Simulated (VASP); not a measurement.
# Si (Imma) in VASP: G0W0 quasiparticle levels with PBEsol

Aim: the G0W0 quasiparticle levels of Si with PBEsol.

Everything below comes from runs of VASP 6.6.1. Logs are shortened: lines on timing, memory, paths and dates and some standing lists are left out, and cuts for length are marked.

## 1. The cell of the first run

It takes space group Imma (No. 74, orthorhombic). Conventional cell: a = 3.804 Å, b = 3.864 Å, c = 5.379 Å, α = 90.00°, β = 90.00°, γ = 90.00°. Within 3.1 Å of Si (site symmetry mm2) lie 4 Si at 2.34 to 2.35 Å.

## 2. G0W0 quasiparticle levels, PBEsol

The input, POSCAR:

```
Si
1.0
    0.0212946715      2.7108588908      2.6895642193
    2.7108588908      0.0212946715      2.6895642193
    2.7321535623      2.7321535623      0.0000000000
Si
2
Direct
    0.0011229877      0.0011229877     -0.0011229877
    0.2488770123      0.2488770123      0.2511229877
```

The input, INCAR.step1:

```
  PREC = Accurate
  ENCUT = 500
  EDIFF = 1E-8
  ISMEAR = 0
  SIGMA = 0.01
  LREAL = F
  LASPH = T
  NELM = 100
  ALGO = Normal
  LWAVE = T
  LCHARG = F
  GGA = PS
```

The input, INCAR.step2:

```
  PREC = Accurate
  ENCUT = 500
  EDIFF = 1E-8
  ISMEAR = 0
  SIGMA = 0.01
  LREAL = F
  LASPH = T
  NELM = 1
  ALGO = Exact
  LWAVE = T
  LCHARG = F
  GGA = PS
  NBANDS = 220
  LOPTICS = T
  ISTART = 1
```

The input, INCAR.step3:

```
  PREC = Accurate
  ENCUT = 500
  EDIFF = 1E-8
  ISMEAR = 0
  SIGMA = 0.01
  LREAL = F
  LASPH = T
  ALGO = EVGW0
  LWAVE = F
  LCHARG = F
  GGA = PS
  NELMGW = 1
  NBANDS = 220
  ENCUTGW = 180.0
  NOMEGA = 96
  PRECFOCK = Fast
  ISTART = 1
  NBANDSGW = 12
  OMEGAMAX = 20
```

The input, KPOINTS:

```
Automatic mesh
0
Gamma
  4 4 4
```

Potentials or basis: VASP PAW PBE potentials, release 64 (Si_GW).

The run is started by

```console
> cat potpaw_PBE.64/Si_GW/POTCAR > POTCAR
> cp INCAR.step1 INCAR
> mpirun -np 1 vasp_std > vasp.out
> cp INCAR.step2 INCAR
> mpirun -np 1 vasp_std > vasp.out
> cp INCAR.step3 INCAR
> mpirun -np 1 vasp_std > vasp.out
```

OUTCAR:

```text
PREC = Accurate
   ENCUT = 500
   EDIFF = 1E-8
   ISMEAR = 0
   LREAL = F
   LASPH = T
   GGA = PS
   NELMGW = 1
   ENCUTGW = 180.0
   PRECFOCK = Fast
   ISTART = 1

 ion  position               nearest neighbor table
   1  0.001  0.001  0.999-   2 2.34   2 2.34   2 2.35   2 2.35
   2  0.249  0.249  0.251-   1 2.34   1 2.34   1 2.35   1 2.35

  LATTYP: Found a body centered orthorhombic cell.
 ALAT       =     3.8036181958
 B/A-ratio  =     1.0158350348
 C/A-ratio  =     1.4142135624

  Lattice vectors:

 A1 = (   2.7108588908,   0.0212946715,  -2.6895642193)
 A2 = (  -2.7108588908,  -0.0212946715,  -2.6895642193)
 A3 = (   0.0212946715,   2.7108588908,   2.6895642193)

Analysis of symmetry for initial positions (statically):
=====================================================================
 Subroutine PRICEL returns:
 Original cell was already a primitive cell.

 Routine SETGRP: Setting up the symmetry group for a
 body centered orthorhombic supercell.

 Subroutine GETGRP returns: Found  8 space group operations
 (whereof  4 operations were pure point group operations)
 out of a pool of  8 trial point group operations.

The static configuration has the point symmetry C_2v.
 The point group associated with its full space group is D_2h.

Analysis of symmetry for dynamics (positions and initial velocities):
=====================================================================
 Subroutine PRICEL returns:
 Original cell was already a primitive cell.

 Routine SETGRP: Setting up the symmetry group for a
 body centered orthorhombic supercell.

 Subroutine GETGRP returns: Found  8 space group operations
 (whereof  4 operations were pure point group operations)
 out of a pool of  8 trial point group operations.

The dynamic configuration has the point symmetry C_2v.
 The point group associated with its full space group is D_2h.

 Subroutine INISYM returns: Found  8 space group operations
 (whereof  4 operations are pure point group operations),
[... 84 lines left out ...]
   LNONCOLLINEAR =      F non collinear calculations
   LSORBIT =      F    spin-orbit coupling
   LASPH  =      T    aspherical Exc in radial PAW
   ENCUT  =  500.0 eV  36.75 Ry    6.06 a.u.   6.96  6.96  7.04*2*pi/ulx,y,z
   NELM   =     60;   NELMIN=  2; NELMDL=  0     # of ELM steps
   EDIFF  = 0.1E-07   stopping-criterion for ELM
   LREAL  =      F    real-space projection
   EDIFFG = 0.1E-06   stopping-criterion for IOM
   NSW    =      0    number of steps for IOM
   IBRION =     -1    ionic relax: 0-MD 1-quasi-New 2-CG
   NFREE  =      0    steps in history (QN), initial steepest desc. (CG)
   ISIF   =      0    stress and relaxation
   ISYM   =      3    0-nonsym 1-usesym 2-fastsym
   POTIM  = 0.5000    time-step for ionic-motion
   TEBEG  =    0.0;   TEEND  =   0.0 temperature during run
   PSTRESS=    0.0 pullay stress
   NELECT =       8.0000    total number of electrons
   NUPDOWN=      -1.0000    fix difference up-down
   EMIN   =  10.00;   EMAX   =-10.00  energy-range for DOS
   EFERMI =   0.00;   METHOD = LEGACY
   ISMEAR =     0;   SIGMA  =   0.01  broadening in eV -4-tet -1-fermi 0-gaus
   EFERMI_NEDOS =   21; number of points for ismear=-14 and -15
   IALGO  =     38    algorithm
   IMIX   =      4    mixing-type and parameters
     AMIX     =   0.40;   BMIX     =  1.00
     AMIX_MAG =   1.60;   BMIX_MAG =  1.00
  volume/ion in A,a.u.               =      19.76       133.37
  Fermi-wavevector in a.u.,A,eV,Ry     =   0.961181  1.816369 12.570000  0.923869
  Thomas-Fermi vector in A             =   2.090530
   LORBIT       =      0    0 simple, 1 ext, 2 COOP (PROOUT), +10 PAW based schemes
   GGA     = PS    functional components
   LHFCALC =     T    Hartree Fock is set to
   PRECFOCK=fast      Normal, Fast or Accurate (Low or Medium for compatibility)
   ENCUT4O =  -1.0   cutoff for four orbital integrals eV
   NKREDX  =     1    reduce k-point grid by
   NKREDY  =     1    reduce k-point grid by
   NKREDZ  =     1    reduce k-point grid by
   AEXX    =    1.0000 exact exchange contribution
   HFSCREEN=    0.0000 screening length (either q_TF or 0.3 A-1)
   HFSCREENC=   0.0000 screening length for correlation (either q_TF or 0.3 A-1)
   ENCUTFOCK=  -1.0 apply spherical cutoff to Coloumb kernel
   IVDW    =     0    specifies the selected vdW correction
   LEPSILON=     F    determine dielectric tensor
   LRPA    =     F    only Hartree local field effects (RPA)
   LRPAFORCE           =     F    calculate RPA forces
   ENCUTGW             = 180.0    cutoff for response function in eV
   ENCUTGWSOFT         = 144.0    soft cutoff for Coulomb kernel in GW response function in eV
   ENCUTLF             =  -1.0    cutoff for local field effects
   NELMGW              =     1    number of iterations in solving QP/BSE equation
   NELMHF              =     1    number of iterations in the inner HF iteration
   NKREDLFX            =     1    NKREDLFY  =   1   NKREDLFZ  =   1
 non-spin polarized calculation
 Gauss-broadening in eV      SIGMA  =   0.01
  energy-cutoff  :      500.00
  volume of cell :       39.53
 maximum number of plane-waves:      1015
  NGX = 16; NGY = 16; NGZ = 16
   NGX = 13   NGY = 13   NGZ = 15
 maximum number of plane-waves:       224

 QP shifts <psi_nk| G(iteration)W_0 |psi_nk>: iteration 1
 for sc-GW calculations column KS-energies equals QP-energies in previous step
 and V_xc(KS)=  KS-energies - (<T + V_ion + V_H > + <T+V_H+V_ion>^1  + <V_x>^1)

 k-point   1 :       0.0000    0.0000    0.0000
  band No.  KS-energies  QP-energies   sigma(KS)   V_xc(KS)     V^pw_x(r,r')   Z            occupation Imag(sigma)

      1      -6.4966      -6.9568     -11.1607     -10.4978     -17.5225       0.6942       2.0000       1.1705
      2       5.5008       4.9231     -12.1752     -11.4140     -13.0157       0.7590       2.0000       0.0144
      3       5.6294       5.0529     -12.1866     -11.4258     -13.0062       0.7578       2.0000       0.0149
      4       5.6547       5.0760     -12.2295     -11.4670     -13.0503       0.7590       2.0000       0.0155
      5       8.0224       8.1278     -10.0405     -10.1792      -5.6255       0.7599       0.0000      -0.0727
      6       8.0562       8.1628     -10.0714     -10.2118      -5.6345       0.7588       0.0000      -0.0739
      7       8.1983       8.3038     -10.0628     -10.2020      -5.5934       0.7581       0.0000      -0.0739
      8       9.0840       9.2777     -10.8072     -11.0669      -5.7611       0.7456       0.0000      -0.1004
      9      13.1994      13.3534      -9.8953     -10.0992      -4.2374       0.7550       0.0000      -0.2093
     10      13.3406      13.4935      -9.9038     -10.1075      -4.2109       0.7511       0.0000      -0.2180
     11      13.3440      13.2760      -8.1995      -8.1118      -2.6627       0.7758       0.0000      -0.2843
     12      16.6248      16.5314      -8.6863      -8.5623      -2.2766       0.7525       0.0000      -0.5880
[... 260 lines left out ...]
      1      -2.1176      -2.6096     -11.7348     -11.0193     -16.0958       0.6877       2.0000       0.4454
      2      -2.1176      -2.6096     -11.7348     -11.0193     -16.0958       0.6877       2.0000       0.4454
      3       1.6122       1.0624     -10.8331     -10.0821     -12.9270       0.7321       2.0000       0.0684
      4       1.6122       1.0624     -10.8331     -10.0821     -12.9270       0.7321       2.0000       0.0684
      5       9.8147       9.8266      -9.7514      -9.7672      -4.9561       0.7537       0.0000      -0.1017
      6       9.8147       9.8266      -9.7514      -9.7672      -4.9561       0.7537       0.0000      -0.1017
      7      10.6416      10.7626     -10.0549     -10.2177      -4.6789       0.7430       0.0000      -0.1509
      8      10.6416      10.7626     -10.0549     -10.2177      -4.6789       0.7430       0.0000      -0.1509
      9      16.0750      16.1331     -10.7034     -10.7833      -3.8947       0.7269       0.0000      -0.5314
     10      16.0750      16.1331     -10.7034     -10.7833      -3.8947       0.7269       0.0000      -0.5314
     11      18.5941      18.6672     -10.4432     -10.5427      -3.3990       0.7352       0.0000      -0.7215
     12      18.5941      18.6672     -10.4432     -10.5427      -3.3990       0.7352       0.0000      -0.7215
```

Wall time 3.6 min (1 thread of Intel Xeon 6975P-C (Granite Rapids), shared host); peak memory 0.56 GiB.

Results:

```
Quasiparticle gap                                   : 0.94 eV
Least direct quasiparticle gap                      : 3.05 eV
Band gap of the starting levels on the mesh         : 0.32 eV
Least direct gap of the starting levels on the mesh : 2.37 eV
```

Caveat: the k points lie up to 0.51 Å⁻¹ apart; screening cutoff and mesh are small and nothing is extrapolated, so the quasiparticle values aren't converged.

A second look at the settings:

The output of the VASP run above holds a warning:

```
Automatic setting of frequency mesh for GW failed. Frequency mesh
properly not suitable for determining QP energies. Consider
increasing number of kpoints.
```

The frequency grid, with NOMEGA = 96 and OMEGAMAX = 20, is too coarse for a Kohn–Sham gap of 0.32 eV. The warning speaks of k-points, but it appears when OMEGAMAX/NOMEGA is more than about half the Kohn–Sham gap, and a denser frequency grid ends it on the same k mesh.

So the calculation was run again with this line in the INCAR, all else as before:

```
NOMEGA = 192
```

The warning no longer appears. A third run, with NOMEGA = 288, tests whether that is enough.

|  | first run | second run | third run |
| --- | --- | --- | --- |
| quasiparticle gap (eV) | 0.94 | 0.93 | 0.93 |
| least direct quasiparticle gap (eV) | 3.05 | 3.04 | 3.05 |

Here the coarse grid did little harm: the three values of the gap lie within 0.01 eV, and those of the direct gap within 0.01 eV. That could only be known by checking. The k mesh, the bands and the response cutoff are unchanged, so this says nothing about their convergence.

All runs used VASP 6.6.1, the later ones in a build with local bug fixes that don't change this comparison. The second took 223 s on one core of an Intel Xeon 6975P-C, on a shared host.
